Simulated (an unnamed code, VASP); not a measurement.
# GaSb in two plane-wave programs, part 2 of 2

One calculation is typed for both programs; each brings its own data sets. How far apart do they land? The cell is taken from a series of runs on this material, whose earlier steps may have relaxed, scaled, displaced or heated it; both programs get it as it stands.

VASP 6.6.1 and the unnamed code.

So far: Starting point; the unnamed code: zone-centre phonons, LDA.

### 3. VASP: zone-centre phonons, LDA

Level of this step: LDA; plane waves and PAW (Ga_d, Sb) (VASP).

The same cell, functional (in two slightly different forms) and mesh now go to VASP, with its own data sets.

Lines of VASP's logs that name or quote its potential files are left out.

File INCAR:

```
SYSTEM = GaSb
PREC = Accurate
ENCUT = 500
EDIFF = 1E-08
NELM = 120
ISMEAR = 0
SIGMA = 0.01
LREAL = .FALSE.
ALGO = Normal
GGA = CA
NBANDS = 15
LORBIT = 11
LWAVE = .FALSE.
LCHARG = .FALSE.
ISIF = 2
LDIPOL = .TRUE.
IDIPOL = 3
DIPOL = 0.5 0.5 0.397
LVHAR = .TRUE.
IBRION = 8
LASPH = .TRUE.
GGA_COMPAT = .FALSE.
EFERMI = MIDGAP
NELMDL = -8
KPAR = 2
```

File POSCAR:

```
GaSb
1.0
    4.4820350366      0.0000000000      0.0000000000
   -2.2410175183      3.6967201926      0.0000000000
    0.0000000000      0.0000000000     25.2000000000
Ga Sb
1 1
Direct
    0.3306659435      0.6613318870      0.4087958468
    0.6693340565      0.3386681130      0.3848549469
```

File KPOINTS:

```
Automatic mesh
0
Gamma
9 9 1
0 0 0
```

PAW data sets: Ga_d and Sb (LDA family, release 64).

The run is started by

```
$ mpirun -np 2 vasp_std
```

Numbers of over 12 decimals in the logs are rounded to 6 here.

Output:

```text
[banner, memory and clock lines left out]
running    2 mpi-ranks, on    1 nodes
 distrk:  each k-point on    1 cores,    2 groups
 distr:  one band on    1 cores,    1 groups

 POSCAR found type information on POSCAR GaSb
 POSCAR found :  2 types and       2 ions
 LDA part: xc-table for (Slater(with rela. corr.)+CA(PZ))
 , standard interpolation
 POSCAR, INCAR and KPOINTS ok, starting setup
 FFT: planning ... GRIDC
 FFT: planning ... GRID_SOFT
 FFT: planning ... GRID
 WAVECAR not read
 entering main loop
       N       E                     dE             d eps       ncg     rms          rms(c)
DAV:   1     0.711364690386E+02    0.71136E+02   -0.66415E+03   934   0.801E+02
DAV:   2    -0.177932620179E+01   -0.72916E+02   -0.70708E+02   970   0.165E+02
DAV:   3    -0.754958144210E+01   -0.57703E+01   -0.57469E+01   932   0.500E+01
DAV:   4    -0.776005115176E+01   -0.21047E+00   -0.21039E+00  1132   0.109E+01
DAV:   5    -0.776558321087E+01   -0.55321E-02   -0.55319E-02  1071   0.156E+00
DAV:   6    -0.776566732895E+01   -0.84118E-04   -0.84117E-04  1103   0.204E-01
DAV:   7    -0.776567078454E+01   -0.34556E-05   -0.34556E-05  1141   0.395E-02
DAV:   8    -0.776567084563E+01   -0.61085E-07   -0.60996E-07  1175   0.506E-03    0.302E+00
DAV:   9    -0.762410112673E+01    0.14157E+00   -0.20491E-01   960   0.511E+00    0.169E+00
DAV:  10    -0.758029644132E+01    0.43805E-01   -0.11289E-01   995   0.221E+00    0.418E-01
DAV:  11    -0.757787114035E+01    0.24253E-02   -0.14417E-02  1037   0.123E+00    0.148E-01
DAV:  12    -0.757779989522E+01    0.71245E-04   -0.15940E-03  1058   0.308E-01    0.534E-02
DAV:  13    -0.757797934685E+01   -0.17945E-03   -0.14767E-04  1104   0.121E-01    0.260E-02
DAV:  14    -0.757823487987E+01   -0.25553E-03   -0.37293E-04   995   0.729E-02    0.340E-02
[...]
DAV:  21    -0.757925259787E+01   -0.14298E-04   -0.53784E-07   939   0.186E-03    0.370E-04
DAV:  22    -0.757925995622E+01   -0.73584E-05   -0.29179E-07   944   0.146E-03    0.139E-04
DAV:  23    -0.757926135785E+01   -0.14016E-05   -0.25805E-08   844   0.585E-04    0.183E-04
DAV:  24    -0.757926201453E+01   -0.65669E-06   -0.12788E-08   830   0.319E-04    0.319E-05
DAV:  25    -0.757926209062E+01   -0.76083E-07    0.30108E-10   809   0.116E-04    0.349E-05
DAV:  26    -0.757926217262E+01   -0.82001E-07   -0.52988E-10   732   0.962E-05    0.172E-05
DAV:  27    -0.757926219178E+01   -0.19159E-07    0.58348E-10   718   0.511E-05    0.472E-06
DAV:  28    -0.757926219652E+01   -0.47426E-08    0.62875E-10   725   0.359E-05
   1 F= -.75792622E+01 E0= -.75792622E+01  d E =0.000000E+00
 Linear response reoptimize wavefunctions to high precision
DAV:   1    -0.757926220027E+01   -0.37539E-08    0.71650E-10   851   0.241E-05
DAV:   2    -0.757926220030E+01   -0.26375E-10    0.75328E-10   655   0.125E-05
 Linear response DOF=           6
 Linear response progress:
  Degree of freedom:   1/  6
       N       E                     dE             d eps       ncg     rms          rms(c)
RMM:   1    -0.169113148950E+00   -0.16911E+00   -0.15698E-03  1488   0.805E+00
RMM:   2    -0.167802119235E+00    0.13110E-02   -0.38303E-02  2195   0.140E+00    0.423E-02
RMM:   3    -0.167492399156E+00    0.30972E-03   -0.30960E-03  2408   0.381E-01    0.295E-02
RMM:   4    -0.167402283446E+00    0.90116E-04   -0.39140E-04  2489   0.141E-01    0.148E-02
RMM:   5    -0.167354819285E+00    0.47464E-04   -0.56746E-05  2465   0.531E-02    0.280E-03
RMM:   6    -0.167356185754E+00   -0.13665E-05   -0.10817E-05  2549   0.223E-02    0.151E-03
RMM:   7    -0.167358801206E+00   -0.26155E-05   -0.29204E-06  2583   0.103E-02    0.218E-04
RMM:   8    -0.167357578952E+00    0.12223E-05   -0.86522E-07  2568   0.506E-03    0.103E-04
RMM:   9    -0.167357240526E+00    0.33843E-06   -0.21094E-07  2547   0.256E-03    0.134E-04
RMM:  10    -0.167357457100E+00   -0.21657E-06   -0.76628E-08  2502   0.136E-03    0.967E-05
RMM:  11    -0.167357729644E+00   -0.27254E-06   -0.42097E-08  2592   0.749E-04    0.683E-05
RMM:  12    -0.167357873904E+00   -0.14426E-06   -0.17068E-08  2534   0.409E-04    0.927E-06
RMM:  13    -0.167357852519E+00    0.21385E-07   -0.39495E-09  2421   0.233E-04    0.306E-05
RMM:  14    -0.167357969419E+00   -0.11690E-06   -0.19214E-09  2465   0.145E-04    0.620E-06
RMM:  15    -0.167358009466E+00   -0.40046E-07   -0.59767E-10  2471   0.903E-05    0.214E-06
RMM:  16    -0.167358016720E+00   -0.72546E-08   -0.31342E-10  2403   0.623E-05    0.121E-06
 first order change of Fermi-energy   0.25632E-03
 force on displaced ion       1 direction 1 :  -8.054  -0.024  -0.002
 Linear response progress:
  Degree of freedom:   2/  6
       N       E                     dE             d eps       ncg     rms          rms(c)
RMM:   1    -0.168942440007E+00   -0.16894E+00    0.29420E-03   912   0.817E+00
RMM:   2    -0.167492236977E+00    0.14502E-02   -0.37209E-02  1361   0.139E+00    0.438E-02
RMM:   3    -0.167177617615E+00    0.31462E-03   -0.29773E-03  1453   0.384E-01    0.293E-02
RMM:   4    -0.167098783766E+00    0.78834E-04   -0.53282E-04  1500   0.148E-01    0.151E-02
RMM:   5    -0.167060781965E+00    0.38002E-04   -0.70151E-05  1528   0.536E-02    0.445E-03
RMM:   6    -0.167062619645E+00   -0.18377E-05   -0.90787E-06  1541   0.224E-02    0.233E-03
[...]
RMM:   6    -0.167943092681E+00   -0.12189E-03   -0.43805E-05  1395   0.420E-02    0.816E-03
RMM:   7    -0.168085351379E+00   -0.14226E-03   -0.32931E-05  1484   0.251E-02    0.454E-03
RMM:   8    -0.168112450011E+00   -0.27099E-04   -0.14231E-05  1551   0.111E-02    0.234E-03
RMM:   9    -0.168163805742E+00   -0.51356E-04   -0.14009E-05  1472   0.852E-03    0.154E-03
RMM:  10    -0.168163712041E+00    0.93701E-07   -0.81918E-06  1400   0.703E-03    0.956E-04
RMM:  11    -0.168164192929E+00   -0.48089E-06   -0.16616E-06  1424   0.350E-03    0.611E-04
RMM:  12    -0.168162284858E+00    0.19081E-05   -0.82085E-07  1502   0.243E-03    0.373E-04
RMM:  13    -0.168159101784E+00    0.31831E-05   -0.18742E-07  1494   0.101E-03    0.196E-04
RMM:  14    -0.168155231707E+00    0.38701E-05   -0.99662E-08  1427   0.838E-04    0.831E-05
RMM:  15    -0.168155450142E+00   -0.21843E-06   -0.13982E-08  1464   0.291E-04    0.395E-05
RMM:  16    -0.168155155451E+00    0.29469E-06   -0.74028E-09  1395   0.232E-04    0.363E-05
RMM:  17    -0.168155358955E+00   -0.20350E-06   -0.12671E-09  1517   0.107E-04    0.193E-05
RMM:  18    -0.168155870354E+00   -0.51140E-06   -0.11296E-09  1479   0.956E-05    0.219E-05
RMM:  19    -0.168155923471E+00   -0.53117E-07   -0.62973E-10  1454   0.545E-05    0.756E-06
RMM:  20    -0.168156261383E+00   -0.33791E-06   -0.16469E-10  1517   0.540E-05    0.838E-06
RMM:  21    -0.168156319698E+00   -0.58315E-07   -0.41749E-10  1498   0.399E-05    0.415E-06
RMM:  22    -0.168156366936E+00   -0.47238E-07   -0.34877E-10  1504   0.383E-05    0.121E-06
RMM:  23    -0.168156373246E+00   -0.63101E-08   -0.42571E-10  1491   0.348E-05    0.629E-07
 first order change of Fermi-energy   0.98133E+00
 force on displaced ion       1 direction 3 :  -0.000   0.107   1.518
 Linear response progress:
  Degree of freedom:   4/  6
       N       E                     dE             d eps       ncg     rms          rms(c)
RMM:   1    -0.305445367874E-01   -0.30545E-01   -0.87993E-04  2429   0.139E+00
RMM:   2    -0.265885533890E-01    0.39560E-02   -0.43128E-03  2261   0.405E-01    0.716E-02
RMM:   3    -0.266445790105E-01   -0.56026E-04   -0.31192E-04  2491   0.119E-01    0.359E-02
RMM:   4    -0.266866728012E-01   -0.42094E-04   -0.39196E-05  2440   0.451E-02    0.872E-03
RMM:   5    -0.267085515181E-01   -0.21879E-04   -0.63961E-06  2654   0.174E-02    0.264E-03
RMM:   6    -0.267019336685E-01    0.66178E-05   -0.10263E-06  2539   0.641E-03    0.878E-04
RMM:   7    -0.267025339642E-01   -0.60030E-06   -0.20682E-07  2707   0.240E-03    0.352E-04
RMM:   8    -0.267027543834E-01   -0.22042E-06   -0.36836E-08  2524   0.971E-04    0.591E-05
RMM:   9    -0.267029567369E-01   -0.20235E-06   -0.81155E-09  2686   0.389E-04    0.244E-05
RMM:  10    -0.267029491552E-01    0.75817E-08   -0.10500E-09  2548   0.172E-04    0.502E-06
 first order change of Fermi-energy  -0.14224E-03
 force on displaced ion       2 direction 1 :  -8.094   0.007  -0.000
 Linear response progress:
  Degree of freedom:   5/  6
       N       E                     dE             d eps       ncg     rms          rms(c)
RMM:   1    -0.301735379338E-01   -0.30174E-01   -0.24588E-03  1477   0.139E+00
RMM:   2    -0.262269386301E-01    0.39466E-02   -0.41941E-03  1379   0.417E-01    0.707E-02
RMM:   3    -0.263309018365E-01   -0.10396E-03   -0.33900E-04  1518   0.121E-01    0.349E-02
RMM:   4    -0.263626640750E-01   -0.31762E-04   -0.48133E-05  1505   0.434E-02    0.923E-03
RMM:   5    -0.263848156518E-01   -0.22152E-04   -0.10370E-05  1608   0.183E-02    0.284E-03
RMM:   6    -0.263797798663E-01    0.50358E-05   -0.12801E-06  1523   0.695E-03    0.119E-03
RMM:   7    -0.263793048949E-01    0.47497E-06   -0.38014E-07  1598   0.287E-03    0.421E-04
RMM:   8    -0.263795117009E-01   -0.20681E-06   -0.45943E-08  1574   0.115E-03    0.861E-05
RMM:   9    -0.263797073944E-01   -0.19569E-06   -0.18963E-08  1643   0.448E-04    0.291E-05
RMM:  10    -0.263797095253E-01   -0.21309E-08   -0.74891E-09  1538   0.205E-04    0.147E-05
 first order change of Fermi-energy  -0.73577E-02
 force on displaced ion       2 direction 2 :  -0.000  -8.695   0.125
 Linear response progress:
  Degree of freedom:   6/  6
       N       E                     dE             d eps       ncg     rms          rms(c)
RMM:   1    -0.391420791318E-01   -0.39142E-01   -0.17244E-04  1459   0.108E+00
RMM:   2    -0.392053003550E-01   -0.63221E-04   -0.18715E-03  1513   0.261E-01    0.665E-02
RMM:   3    -0.386185719774E-01    0.58673E-03   -0.73964E-04  1392   0.139E-01    0.239E-02
RMM:   4    -0.385731650363E-01    0.45407E-04   -0.11132E-04  1522   0.634E-02    0.162E-02
RMM:   5    -0.386023611705E-01   -0.29196E-04   -0.25484E-05  1550   0.273E-02    0.491E-03
RMM:   6    -0.386452159507E-01   -0.42855E-04   -0.36678E-06  1516   0.123E-02    0.286E-03
RMM:   7    -0.387238211044E-01   -0.78605E-04   -0.41346E-06  1505   0.781E-03    0.116E-03
RMM:   8    -0.387383567538E-01   -0.14536E-04   -0.11652E-06  1631   0.307E-03    0.828E-04
RMM:   9    -0.387563490284E-01   -0.17992E-04   -0.15406E-06  1408   0.249E-03    0.454E-04
RMM:  10    -0.387551453709E-01    0.12037E-05   -0.73528E-07  1435   0.157E-03    0.253E-04
RMM:  11    -0.387530686425E-01    0.20767E-05   -0.41908E-07  1561   0.113E-03    0.134E-04
RMM:  12    -0.387495523951E-01    0.35162E-05   -0.17545E-07  1479   0.838E-04    0.609E-05
RMM:  13    -0.387482819832E-01    0.12704E-05   -0.25941E-08  1510   0.482E-04    0.374E-05
RMM:  14    -0.387474353742E-01    0.84661E-06   -0.70468E-09  1382   0.189E-04    0.165E-05
RMM:  15    -0.387472195845E-01    0.21579E-06   -0.30425E-09  1516   0.111E-04    0.104E-05
RMM:  16    -0.387474020377E-01   -0.18245E-06   -0.83481E-10  1380   0.864E-05    0.789E-06
RMM:  17    -0.387475217063E-01   -0.11967E-06   -0.28210E-11  1499   0.348E-05    0.512E-06
RMM:  18    -0.387478231601E-01   -0.30145E-06    0.35660E-12  1416   0.288E-05    0.296E-06
RMM:  19    -0.387480346863E-01   -0.21153E-06    0.17173E-11  1534   0.221E-05    0.137E-06
RMM:  20    -0.387481549707E-01   -0.12028E-06    0.76837E-11  1468   0.152E-05    0.750E-07
RMM:  21    -0.387481783395E-01   -0.23369E-07    0.11290E-10  1451   0.120E-05    0.425E-07
RMM:  22    -0.387481911430E-01   -0.12804E-07    0.69440E-11  1415   0.106E-05    0.188E-07
RMM:  23    -0.387481924071E-01   -0.12641E-08    0.86637E-11  1292   0.989E-06    0.161E-07
 first order change of Fermi-energy  -0.13384E+01
 force on displaced ion       2 direction 3 :  -0.000   0.137  -3.739
 Linear response finished
```

From OUTCAR (step 3):

```text
ion  position               nearest neighbor table
   1  0.331  0.661  0.409-   2 2.58   2 2.61   2 2.61
   2  0.669  0.339  0.385-   1 2.58   1 2.61   1 2.61

  LATTYP: Found a base centered orthorhombic cell.
 ALAT       =     4.4820350366
 B/A-ratio  =     1.6495721976
 C/A-ratio  =     5.6224460082

 Subroutine GETGRP returns: Found  2 space group operations
 (whereof  2 operations were pure point group operations)

The static configuration has the point symmetry C_1h.

 Found     25 irreducible k-points:

   k-points           NKPTS =     25   k-points in BZ     NKDIM =     25   number of bands    NBANDS=     15

   dimension x,y,z NGX =    36 NGY =   32 NGZ =  192
   dimension x,y,z NGXF=    72 NGYF=   64 NGZF=  384

   ENCUT  =  500.0 eV  36.75 Ry    6.06 a.u.   8.17  7.88 45.95*2*pi/ulx,y,z

   NELECT =      18.0000    total number of electrons

 k-points in reciprocal lattice and weights: Automatic mesh
   0.00000000  0.00000000  0.00000000       0.012
   0.11111111 -0.00000000  0.00000000       0.049
   0.22222222  0.00000000  0.00000000       0.049
   0.33333333 -0.00000000  0.00000000       0.049
   0.44444444  0.00000000  0.00000000       0.049
   0.00000000  0.11111111  0.00000000       0.025
   0.11111111  0.11111111  0.00000000       0.049
   0.22222222  0.11111111  0.00000000       0.049
   0.33333333  0.11111111  0.00000000       0.049
[...]
0.00000000  0.44444444  0.00000000       0.025
   0.11111111  0.44444444  0.00000000       0.025

 dipolmoment           0.000000      0.000000     -0.038803 electrons x Angstroem

 average (electrostatic) potential at core
       1 -75.0928       2 -96.6243

  Total       -1.9050377     -0.6557955      0.0034157      0.0000000     -0.0012577      0.0000000
  in kB       -7.3100743     -2.5164406      0.0131069      0.0000000     -0.0048262      0.0000000
  external PRESSURE =      -3.2711360 kB  Pullay stress =       0.0000000 kB

  energy-cutoff  :      500.00
  volume of cell :      417.53
      direct lattice vectors                 reciprocal lattice vectors
     4.482035037  0.000000000  0.000000000     0.223112937  0.135255030  0.000000000
    -2.241017518  3.696720193  0.000000000     0.000000000  0.270510060  0.000000000
     0.000000000  0.000000000 25.200000000     0.000000000  0.000000000  0.039682540

 POSITION                                       TOTAL-FORCE (eV/Angst)
 -----------------------------------------------------------------------------------
      0.00000      2.44476     10.30166         0.000000     -0.001877      0.008402
      2.24102      1.25196      9.69834         0.000000      0.001877     -0.008402
 -----------------------------------------------------------------------------------
    total drift:                                0.000009      0.001296     -0.000224

 Eigenvectors and eigenvalues of the dynamical matrix
 ----------------------------------------------------

   1 f  =    6.929297 THz    43.538056 2PiTHz  231.136460 cm-1    28.657256 meV
             X         Y         Z           dx          dy          dz
      0.000000  2.444759 10.301655    -0.000000    0.797665   -0.010196
      2.241018  1.251961  9.698345     0.000000   -0.602906    0.011488

   2 f  =    6.669153 THz    41.903524 2PiTHz  222.458999 cm-1    27.581388 meV
             X         Y         Z           dx          dy          dz
      0.000000  2.444759 10.301655     0.796686    0.000000   -0.000000
      2.241018  1.251961  9.698345    -0.604394   -0.000000    0.000000

   3 f  =    2.853569 THz    17.929503 2PiTHz   95.184817 cm-1    11.801408 meV
             X         Y         Z           dx          dy          dz
      0.000000  2.444759 10.301655    -0.000000   -0.010713   -0.213291
      2.241018  1.251961  9.698345    -0.000000    0.008048    0.976897

   4 f/i=    0.004028 THz     0.025307 2PiTHz    0.134349 cm-1     0.016657 meV
             X         Y         Z           dx          dy          dz
      0.000000  2.444759 10.301655     0.000000    0.602977    0.000031
      2.241018  1.251961  9.698345     0.000000    0.797759    0.000047

   5 f/i=    0.007980 THz     0.050138 2PiTHz    0.266176 cm-1     0.033002 meV
             X         Y         Z           dx          dy          dz
      0.000000  2.444759 10.301655     0.604394   -0.000000   -0.000000
      2.241018  1.251961  9.698345     0.796686   -0.000000   -0.000000

   6 f/i=    2.442740 THz    15.348190 2PiTHz   81.481044 cm-1    10.102357 meV
             X         Y         Z           dx          dy          dz
      0.000000  2.444759 10.301655    -0.000000    0.005967    0.976936
      2.241018  1.251961  9.698345    -0.000000   -0.004561    0.213402

 ELASTIC MODULI CONTR FROM IONIC RELAXATION (kBar)
 Direction    XX          YY          ZZ          XY          YZ          ZX
 --------------------------------------------------------------------------------
 XX         -31.0373      7.1791    -17.3172     -0.0000    -10.6468     -0.0000
 YY           7.1791    -44.0966    -17.7778     -0.0000     14.6255     -0.0000
 ZZ         -17.3172    -17.7778    -20.8440     -0.0000      0.3031     -0.0000
 XY          -0.0000     -0.0000     -0.0000    -12.2347      0.0000    -12.4925
 YZ         -10.6468     14.6255      0.3031      0.0000     -7.1383      0.0000
 ZX          -0.0000     -0.0000     -0.0000    -12.4925      0.0000    -12.7558
 --------------------------------------------------------------------------------

 vacuum level on the upper side and lower side of the slab         1.071         1.495
```

The gap is read on the k-mesh alone, so it is an upper bound where the band edges lie off the mesh. Energies printed during the response cycles are not total energies of the cell.

### 4. Comparison

Known differences besides the potentials themselves: the two LDA forms differ slightly; fixed occupations in the unnamed code, narrow Gaussian smearing in VASP; the unnamed code cuts the interaction across the vacuum, VASP repeats the sheet with a dipole correction (LDIPOL); the data sets hold 28 valence electrons in the unnamed code (on its PAW soft_1 files) and 18 in VASP; the cutoff is 420 eV in the unnamed code and 500 eV in VASP; VASP's log shows a relativistic correction to its local exchange, the unnamed code's none. Total energies have different zeros and are not compared.

Compared:

```csv
quantity,unnamed code,VASP,difference
frequency 1 of the sorted lists (cm⁻¹),0.0,-81.5,+81.5
```

That frequency is where the two lists differ most. Here are all the zone-centre modes by rising frequency (cm⁻¹; imaginary ones negative). Three are rigid translations and should lie at zero:

| program | modes |
| --- | --- |
| unnamed code | 0.0, 0.0, 0.0, 120.4, 220.6, 228.8 |
| VASP | -81.5, -0.3, -0.1, 95.2, 222.5, 231.1 |

Not compared: the zone-centre modes one by one (VASP has an acoustic mode far from zero). Where the cell holds vacuum, a pressure given here is an average over it and none of the material.

### 5. Summary of results

- difference in frequency 1 of the sorted lists (zone-centre phonons, LDA): 81 cm⁻¹

In words: The difference in frequency 1 of the sorted lists is 81 cm⁻¹ (zone-centre phonons, LDA). The data sets hold unlike numbers of valence electrons (28 in the unnamed code and 18 in VASP), so part of the differences may come from the potentials. What causes the difference of the zone-centre phonons, LDA pair stays open here. Such differences can come from data sets, numerical settings and the points named under the comparisons, not from the functional's error against experiment.

### Correction: the dipole correction in a response run

The input of VASP's phonon run in step 3 combines linear response (IBRION = 8) with the dipole correction (LDIPOL). VASP doesn't warn of that, but in this version the combination can spoil the modes that move atoms along the normal. The modes show it: a free slab can be moved in any direction at no cost, so three of them must be zero, yet only two lie within 10 cm⁻¹ of zero.

The rerun leaves the dipole correction out. Changes to INCAR:

```diff
-LDIPOL = .TRUE.
-IDIPOL = 3
-DIPOL = 0.5 0.5 0.397
-LVHAR = .TRUE.
-KPAR = 2
+KPAR = 4
```

KPAR shares the k points among the ranks. The runs side by side:

| run | LDIPOL |
| --- | --- |
| first run | on |
| rerun | off |
| finite displacements | on |

The modes in cm⁻¹, with imaginary ones negative and each column sorted, so that a row need not be the same vibration throughout:

| no. | first run | rerun | finite displacements | unnamed code, unchanged |
| --- | --- | --- | --- | --- |
| 1 | -81.5 | -0.8 | -0.5 | 0.0 |
| 2 | -0.3 | -0.3 | -0.1 | 0.0 |
| 3 | -0.1 | -0.1 | -0.1 | 0.0 |
| 4 | 95.2 | 117.6 | 117.9 | 120.4 |
| 5 | 222.5 | 222.5 | 222.7 | 220.6 |
| 6 | 231.1 | 231.1 | 231.0 | 228.8 |

Finite displacements (IBRION = 6) are an independent check, and do work with the dipole correction. Row by row, the rerun and that check differ by at most 0.3 cm⁻¹. The first run was on 2 MPI ranks of Intel Xeon Gold 6455B (Sapphire Rapids), shared host. The new runs used another build of VASP 6.6.1, on 4 MPI ranks of AMD EPYC (Zen 3) in a virtual machine, shared host.

Row by row, the first run and the rerun differ most at no. 1 (-81.5 against -0.8 cm⁻¹) and no. 4 (95.2 against 117.6 cm⁻¹). Row by row, the rerun and the unnamed code differ by at most 2.9 cm⁻¹. These values supersede the first ones. Other numbers and conclusions above still rest on the first settings, and may be off too.

[Lines on the potential files, build, host, timing and source positions are cut from VASP's logs without a mark.]

[Logs are printed without paths, hosts, clocks, repeated set-up lines and the standing remarks that a program may print on its own settings, such as how far it seeks lower states.]

[Hosts, paths, dates, database ids (printed as entryN), source tags and the programs' standing remarks are cut or masked in the printed files.]

[VASP runs that did not converge can be left out without a line of their own.]
